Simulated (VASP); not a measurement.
# MgO (Fm-3m) in VASP: settings compared

MgO is run at these levels: PBE, r2SCAN; tasks: electric field gradients, density of states.

Everything below comes from runs of VASP 6.6.1. Logs are shortened: lines on timing, memory, paths and dates and some standing lists are left out, and cuts for length are marked.

## Step 1: The cell of the first run

The structure is cubic, space group Fm-3m (No. 225). The conventional cell has a = 4.354 Å, b = 4.354 Å, c = 4.354 Å, α = 90.00°, β = 90.00°, γ = 90.00°. Mg (site symmetry m-3m) has 6 O at 2.18 Å within 2.9 Å. Within 2.9 Å of O (site symmetry m-3m) lie 6 Mg at 2.18 Å.

## Step 2: Electric field gradients, PBE (volume scaled by 1.06)

Contents of INCAR:

```
SYSTEM = MgO
PREC = Accurate
ENCUT = 520
EDIFF = 1E-8
ISMEAR = -1
SIGMA = 0.01
LREAL = .FALSE.
LASPH = .TRUE.
NELM = 100
ALGO = Normal
ISIF = 2
LWAVE = .FALSE.
LCHARG = .FALSE.
GGA = PE
LEFG = .TRUE.
NBANDS = 11
```

Contents of KPOINTS:

```
regular mesh
0
G
  11 11 11
  0 0 0
```

Contents of POSCAR:

```
MgO
1.0
    0.0000000000      2.1770263178      2.1770263178
    2.1770263178      0.0000000000      2.1770263178
    2.1770263178      2.1770263178      0.0000000000
Mg O
1 1
Direct
    0.0000000000      0.0000000000      0.0000000000
    0.5000000000      0.5000000000      0.5000000000
```

Potentials or basis: VASP PAW PBE potentials, release 64 (Mg, O).

The run is started by

```console
$ cat potpaw_PBE.64/Mg/POTCAR potpaw_PBE.64/O/POTCAR > POTCAR
$ mpirun -np 1 vasp_std > vasp.out
```

OUTCAR:

```text
SYSTEM = MgO
   PREC = Accurate
   ENCUT = 520
   EDIFF = 1E-8
   ISMEAR = -1
   LREAL = .FALSE.
   LASPH = .TRUE.
   NELM = 100
   ISIF = 2
   GGA = PE

 ion  position               nearest neighbor table
   1  0.000  0.000  0.000-   2 2.18   2 2.18   2 2.18   2 2.18   2 2.18   2 2.18
   2  0.500  0.500  0.500-   1 2.18   1 2.18   1 2.18   1 2.18   1 2.18   1 2.18

  LATTYP: Found a face centered cubic cell.
 ALAT       =     4.3540526356

  Lattice vectors:

 A1 = (   0.0000000000,   2.1770263178,   2.1770263178)
 A2 = (   2.1770263178,   0.0000000000,   2.1770263178)
 A3 = (   2.1770263178,   2.1770263178,   0.0000000000)

Analysis of symmetry for initial positions (statically):
=====================================================================
 Subroutine PRICEL returns:
 Original cell was already a primitive cell.

 Routine SETGRP: Setting up the symmetry group for a
 face centered cubic supercell.

 Subroutine GETGRP returns: Found 48 space group operations
 (whereof 48 operations were pure point group operations)
 out of a pool of 48 trial point group operations.

The static configuration has the point symmetry O_h .

Analysis of symmetry for dynamics (positions and initial velocities):
=====================================================================
 Subroutine PRICEL returns:
 Original cell was already a primitive cell.

 Routine SETGRP: Setting up the symmetry group for a
 face centered cubic supercell.

 Subroutine GETGRP returns: Found 48 space group operations
 (whereof 48 operations were pure point group operations)
 out of a pool of 48 trial point group operations.

The dynamic configuration has the point symmetry O_h .

 Subroutine INISYM returns: Found 48 space group operations
 (whereof 48 operations are pure point group operations),
 and found     1 'primitive' translations

----------------------------------------------------------------------------------------

                                     Primitive cell

  volume of cell :      20.6358

  direct lattice vectors                    reciprocal lattice vectors
     0.000000000  2.177026318  2.177026318    -0.229671087  0.229671087  0.229671087
     2.177026318  0.000000000  2.177026318     0.229671087 -0.229671087  0.229671087
[... 134 lines left out ...]
 val. band max:        2.4795024343   @ k =   0.0000   0.0000   0.0000
 cond. band min:       6.2972921551   @ k =   0.0000   0.0000   0.0000
 fundamental gap:      3.8177897208
 Fermi energy:         2.6681272504

 k-point     1 :       0.0000    0.0000    0.0000
  band No.  band energies     occupation
      1     -14.3048      2.00000
      2       2.4795      2.00000
      3       2.4795      2.00000
      4       2.4795      2.00000
      5       6.2973      0.00000
      6      17.7126      0.00000
      7      17.7126      0.00000
      8      17.7126      0.00000
      9      21.3765      0.00000
     10      23.0383      0.00000
     11      23.0383      0.00000
[... 309 lines left out ...]
 k-point    24 :      -0.1818    0.1818    0.0000
  band No.  band energies     occupation
      1     -13.6570      2.00000
      2      -0.1772      2.00000
      3       1.4943      2.00000
      4       2.1736      2.00000
      5       9.5871      0.00000
      6      14.0041      0.00000
      7      16.8741      0.00000
      8      19.2925      0.00000
      9      19.7815      0.00000
     10      22.6176      0.00000
     11      25.3203      0.00000

 [... further k-points ...]

------------------------ aborting loop because EDIFF is reached ----------------------------------------

  FORCE on cell =-STRESS in cart. coord.  units (eV):
  Direction    XX          YY          ZZ          XY          YZ          ZX
  --------------------------------------------------------------------------------------
  -------------------------------------------------------------------------------------
  Total       -1.2558018     -1.2558018     -1.2558018      0.0000000      0.0000000      0.0000000
  in kB      -97.5013515    -97.5013515    -97.5013515      0.0000000      0.0000000      0.0000000
  external PRESSURE =     -97.5013515 kB  Pullay stress =       0.0000000 kB

 VOLUME and BASIS-vectors are now :
 -----------------------------------------------------------------------------
  energy-cutoff  :      520.00
  volume of cell :       20.64
      direct lattice vectors                 reciprocal lattice vectors
     0.000000000  2.177026318  2.177026318    -0.229671087  0.229671087  0.229671087
     2.177026318  0.000000000  2.177026318     0.229671087 -0.229671087  0.229671087
     2.177026318  2.177026318  0.000000000     0.229671087  0.229671087 -0.229671087

 POSITION                                       TOTAL-FORCE (eV/Angst)
 -----------------------------------------------------------------------------------
      0.00000      0.00000      0.00000         0.000000      0.000000      0.000000
      2.17703      2.17703      2.17703         0.000000      0.000000      0.000000
 -----------------------------------------------------------------------------------
    total drift:                               -0.000000     -0.000000      0.000000

  FREE ENERGIE OF THE ION-ELECTRON SYSTEM (eV)
  ---------------------------------------------------
  free  energy   TOTEN  =       -11.8653142954 eV

  energy  without entropy=      -11.8653142954  energy(sigma->0) =      -11.86531430

 Electric field gradients (V/A^2)
---------------------------------------------------------------------
 ion       V_xx      V_yy      V_zz      V_xy      V_xz      V_yz
---------------------------------------------------------------------
   1       0.000    -0.000    -0.000     0.000     0.000     0.000
   2       0.000     0.000     0.000    -0.002    -0.002    -0.002
---------------------------------------------------------------------

 Electric field gradients after diagonalization (V/A^2)
 (convention: |V_zz| > |V_xx| > |V_yy|)
----------------------------------------------------------------------
 ion       V_xx      V_yy      V_zz     asymmetry (V_yy - V_xx)/ V_zz
----------------------------------------------------------------------
   1      -0.000    -0.000     0.000       0.000
   2       0.002     0.002    -0.003       0.000
----------------------------------------------------------------------

           NMR quadrupolar parameters

 Cq : quadrupolar parameter    Cq=e*Q*V_zz/h
 eta: asymmetry parameters     (V_yy - V_xx)/ V_zz
 Q  : nuclear electric quadrupole moment in mb (millibarn)
----------------------------------------------------------------------
 ion       Cq(MHz)       eta       Q (mb)
----------------------------------------------------------------------
   1       0.000       0.000       1.000
   2      -0.000       0.000       1.000
----------------------------------------------------------------------
```

stdout:

```text
POSCAR found type information on POSCAR MgO
 POSCAR found :  2 types and       2 ions
 scaLAPACK will be used
 LDA part: xc-table for (Slater+PW92), standard interpolation
 POSCAR, INCAR and KPOINTS ok, starting setup
 FFT: planning ... GRIDC
 FFT: planning ... GRID_SOFT
 FFT: planning ... GRID
 WAVECAR not read
 entering main loop
ion   1

ion   2
```

Run time: 5 s. Hardware: 1 thread of Intel Xeon 6975P-C (Granite Rapids), shared host; peak memory 0.14 GiB.

What came out:

- Free energy: -11.8653 eV
- Pressure: -9.8 GPa
- Band gap on the k mesh: 3.82 eV, direct

Levels at points of the mesh, in eV from the valence-band top:
```
           k point  band 1  band 2  band 3  band 4  band 5  band 6  band 7  band 8
(0.00, 0.00, 0.00)  -16.78    0.00    0.00    0.00    3.82   15.23   15.23   15.23
```

Caveat: the cell differs from its parent crystal (volume scaled by 1.06); without QUAD_EFG the Cq values of the log hold for a quadrupole moment of 1 mb, not for the nuclei.

## Step 3: Density of states, PBE

This run uses another cell than the first one, of 9.73 Å³/atom, 0.943 times its volume.

Contents of POSCAR:

```
MgO
1.0
    0.0000000000      2.1351500000      2.1351500000
    2.1351500000      0.0000000000      2.1351500000
    2.1351500000      2.1351500000      0.0000000000
Mg O
1 1
Direct
    0.0000000000      0.0000000000      0.0000000000
    0.5000000000      0.5000000000      0.5000000000
```

Contents of INCAR.step1:

```
PREC = Accurate ; ENCUT = 520
EDIFF = 1E-6 ; ISMEAR = -1
SIGMA = 0.01 ; LREAL = F
LASPH = T ; NELM = 80
ALGO = Normal ; ISIF = 2
LWAVE = F ; LCHARG = T
GGA = PE ; NBANDS = 11
```

Contents of KPOINTS.step1:

```
Automatic mesh
0
Gamma
  11 11 11
```

Contents of INCAR.step2:

```
PREC = Accurate ; ENCUT = 520
EDIFF = 1E-6 ; ISMEAR = -5
SIGMA = 0.01 ; LREAL = F
LASPH = T ; NELM = 80
ALGO = Normal ; ISIF = 2
LWAVE = F ; LCHARG = F
GGA = PE ; LORBIT = 11
NBANDS = 11 ; NEDOS = 1001
ICHARG = 11
```

Contents of KPOINTS.step2:

```
Automatic mesh
0
Gamma
  17 17 17
```

Potentials or basis: VASP PAW PBE potentials, release 64 (Mg, O).

The run is started by

```console
$ cat potpaw_PBE.64/Mg/POTCAR potpaw_PBE.64/O/POTCAR > POTCAR
$ cp INCAR.step1 INCAR
$ cp KPOINTS.step1 KPOINTS
$ mpirun -np 1 vasp_std > vasp.out
$ cp INCAR.step2 INCAR
$ cp KPOINTS.step2 KPOINTS
$ mpirun -np 1 vasp_std > vasp.out
```

Wall time 9.8 s (1 thread of Intel Xeon 6975P-C (Granite Rapids), shared host); peak memory 0.16 GiB.

It converged, with:

- Valence electrons inside the program's atomic spheres: Mg 0.38; O 5.08

Levels at points of the mesh, in eV from the valence-band top:
| k point | band 1 | band 2 | band 3 | band 4 | band 5 | band 6 | band 7 | band 8 | band 9 |
| --- | --- | --- | --- | --- | --- | --- | --- | --- | --- |
| (0.00, 0.00, 0.00) | -17.06 | 0.00 | 0.00 | 0.00 | 4.34 | 15.57 | 15.57 | 15.57 | 19.38 |

## Step 4: Electric field gradients, r2SCAN

This run uses another cell than the first one, of 9.73 Å³/atom, 0.943 times its volume.

POSCAR is that of step 3.

Contents of INCAR.step1:

```
SYSTEM = MgO
ALGO = Normal
EDIFF = 1E-5
ENCUT = 580
GGA = PE
GGA_COMPAT = .False.
ISMEAR = -1
LASPH = .True.
LCHARG = .False.
LREAL = .False.
LWAVE = .True.
NBANDS = 15
NELM = 120
PREC = Accurate
SIGMA = 0.01
```

Contents of INCAR.step2:

```
SYSTEM = MgO
ALGO = Normal
EDIFF = 1E-8
ENCUT = 580
GGA_COMPAT = .False.
ISIF = 2
ISMEAR = -1
ISTART = 1
LASPH = .True.
LCHARG = .False.
LEFG = .True.
LMIXTAU = .True.
LREAL = .False.
LWAVE = .False.
METAGGA = R2SCAN
NBANDS = 15
NELM = 120
PREC = Accurate
SIGMA = 0.01
```

Contents of KPOINTS:

```
k-points
0
Gamma
  11 11 11
  0 0 0
```

Potentials or basis: VASP PAW PBE potentials, release 64 (Mg_sv, O).

The run is started by

```console
$ cat potpaw_PBE.64/Mg_sv/POTCAR potpaw_PBE.64/O/POTCAR > POTCAR
$ cp INCAR.step1 INCAR
$ mpirun -np 1 vasp_std > vasp.out
$ cp INCAR.step2 INCAR
$ mpirun -np 1 vasp_std > vasp.out
```

OUTCAR:

```text
SYSTEM = MgO
   EDIFF = 1E-8
   ENCUT = 580
   ISIF = 2
   ISMEAR = -1
   ISTART = 1
   LASPH = .True.
   LREAL = .False.
   METAGGA = R2SCAN
   NELM = 120
   PREC = Accurate

 ion  position               nearest neighbor table
   1  0.000  0.000  0.000-
   2  0.500  0.500  0.500-

  LATTYP: Found a face centered cubic cell.
 ALAT       =     4.2703000000

  Lattice vectors:

 A1 = (   0.0000000000,   2.1351500000,   2.1351500000)
 A2 = (   2.1351500000,   0.0000000000,   2.1351500000)
 A3 = (   2.1351500000,   2.1351500000,   0.0000000000)

Analysis of symmetry for initial positions (statically):
=====================================================================
 Subroutine PRICEL returns:
 Original cell was already a primitive cell.

 Routine SETGRP: Setting up the symmetry group for a
 face centered cubic supercell.

 Subroutine GETGRP returns: Found 48 space group operations
 (whereof 48 operations were pure point group operations)
[... 617 lines left out ...]
  volume of cell :       19.47
      direct lattice vectors                 reciprocal lattice vectors
     0.000000000  2.135150000  2.135150000    -0.234175585  0.234175585  0.234175585
     2.135150000  0.000000000  2.135150000     0.234175585 -0.234175585  0.234175585
     2.135150000  2.135150000  0.000000000     0.234175585  0.234175585 -0.234175585

 POSITION                                       TOTAL-FORCE (eV/Angst)
 -----------------------------------------------------------------------------------
      0.00000      0.00000      0.00000        -0.000000     -0.000000     -0.000000
      2.13515      2.13515      2.13515         0.000000      0.000000      0.000000
 -----------------------------------------------------------------------------------
    total drift:                                0.000000     -0.000000     -0.000000

  FREE ENERGIE OF THE ION-ELECTRON SYSTEM (eV)
  ---------------------------------------------------
  free  energy   TOTEN  =       -16.1634762373 eV

  energy  without entropy=      -16.1634762373  energy(sigma->0) =      -16.16347624

 Electric field gradients (V/A^2)
---------------------------------------------------------------------
 ion       V_xx      V_yy      V_zz      V_xy      V_xz      V_yz
---------------------------------------------------------------------
   1       0.000     0.000     0.000    -0.012    -0.012    -0.012
   2      -0.000     0.000    -0.000    -0.002    -0.002    -0.002
---------------------------------------------------------------------

 Electric field gradients after diagonalization (V/A^2)
 (convention: |V_zz| > |V_xx| > |V_yy|)
----------------------------------------------------------------------
 ion       V_xx      V_yy      V_zz     asymmetry (V_yy - V_xx)/ V_zz
----------------------------------------------------------------------
   1       0.012     0.012    -0.024       0.000
   2       0.002     0.002    -0.005       0.000
----------------------------------------------------------------------

           NMR quadrupolar parameters

 Cq : quadrupolar parameter    Cq=e*Q*V_zz/h
 eta: asymmetry parameters     (V_yy - V_xx)/ V_zz
 Q  : nuclear electric quadrupole moment in mb (millibarn)
----------------------------------------------------------------------
 ion       Cq(MHz)       eta       Q (mb)
----------------------------------------------------------------------
   1      -0.000       0.000       1.000
   2      -0.000       0.000       1.000
----------------------------------------------------------------------
```

OSZICAR.step1:

```text
N       E                     dE             d eps       ncg     rms          rms(c)
DAV:   1     0.130476795692E+03    0.13048E+03   -0.11069E+04  1696   0.136E+03
DAV:   2    -0.904407712070E+01   -0.13952E+03   -0.13342E+03  2058   0.370E+02
DAV:   3    -0.134326322169E+02   -0.43886E+01   -0.43749E+01  2114   0.665E+01
DAV:   4    -0.134880213879E+02   -0.55389E-01   -0.55385E-01  1995   0.757E+00
DAV:   5    -0.134889901681E+02   -0.96878E-03   -0.96878E-03  2098   0.854E-01    0.856E+00
DAV:   6    -0.119104828970E+02    0.15785E+01   -0.26835E+00  1806   0.147E+01    0.284E+00
DAV:   7    -0.119054596191E+02    0.50233E-02   -0.13051E-01  1953   0.318E+00    0.172E+00
DAV:   8    -0.118998004566E+02    0.56592E-02   -0.38264E-02  2086   0.210E+00    0.336E-01
DAV:   9    -0.118986830712E+02    0.11174E-02   -0.34161E-03  1855   0.524E-01    0.950E-02
DAV:  10    -0.118988439455E+02   -0.16087E-03   -0.26990E-04  2079   0.171E-01    0.572E-02
DAV:  11    -0.118988666954E+02   -0.22750E-04   -0.27392E-05  2086   0.542E-02    0.772E-03
DAV:  12    -0.118988690691E+02   -0.23736E-05   -0.60532E-07   973   0.113E-02
   1 F= -.11898869E+02 E0= -.11898869E+02  d E =-.745770E-11
```

Run time: 35 s. Hardware: 1 thread of Intel Xeon 6975P-C (Granite Rapids), shared host; peak memory 0.15 GiB.

What came out:

* Free energy: -16.1635 eV
* Pressure: -7.3 GPa
* Band gap on the k mesh: 5.26 eV, direct

Levels at points of the mesh, in eV from the valence-band top:
| k point | band 6 | band 7 | band 8 | band 9 | band 10 | band 11 |
| --- | --- | --- | --- | --- | --- | --- |
| (0.00, 0.00, 0.00) | 0.00 | 0.00 | 0.00 | 5.26 | 16.61 | 16.61 |

Caveat: the cutoff is under 1.25 times the usual one of these potentials, so pressure, stress and relaxed cells hold a basis-set (Pulay) error; without QUAD_EFG the Cq values of the log hold for a quadrupole moment of 1 mb, not for the nuclei; the PAW data sets were made with another functional, which shifts forces and pressure a little.

## Step 5: Overview

```tsv
task	level	potentials or basis	cell	cutoff (eV)	k mesh for the DOS	occupations for the DOS	second run	gap on the mesh (eV)	pressure (GPa)
electric field gradients	PBE	VASP PAW PBE potentials, release 64 (Mg, O)	a = 3.079 Å, angles 60.0°, 2 atoms	520	-	-	-	3.82	-9.8
density of states	PBE	VASP PAW PBE potentials, release 64 (Mg, O)	a = 3.020 Å, angles 60.0°, 2 atoms	520	17 × 17 × 17	tetrahedron	-	-	-
electric field gradients	r2SCAN	VASP PAW PBE potentials, release 64 (Mg_sv, O)	a = 3.020 Å, angles 60.0°, 2 atoms	580	-	-	valence_matched	5.26	-7.3
```

Alike in all rows: no spin polarisation; k mesh 11 × 11 × 11; smearing fermi-dirac 0.01 eV.

Caveats: the cutoff is under 1.25 times the usual one of these potentials, so pressure, stress and relaxed cells hold a basis-set (Pulay) error (some runs); the PAW data sets were made with another functional, which shifts forces and pressure a little (some runs).

Absolute energies hang on the potentials; compare differences alone.

Refining the calculation:

A setting needs another look in one of the VASP runs behind these results (MgO, r2SCAN, 11×11×11 mesh, Mg_sv). ENCUT = 580 eV leaves little margin over the default cutoff (ENMAX) of the Mg_sv potential. An incomplete basis shows most in the stress, where it acts as a false pressure (Pulay stress), and so also in a relaxed cell. The usual choice for stresses is about 1.3 times the largest ENMAX.

So the calculation was run again with this line in the INCAR, all else as before:

```
ENCUT = 650
```

|  | first run | second run |
| --- | --- | --- |
| pressure (GPa) | -7.29 | -7.17 |
| gap on the k mesh (eV) | 5.26 | 5.25 |

Here the values hardly move, which could only be known by checking.

Both runs used VASP 6.6.1, the later one in a build with local bug fixes that don't change this comparison. The second took 58 s on one core of an Intel Xeon 6975P-C, on a shared host.
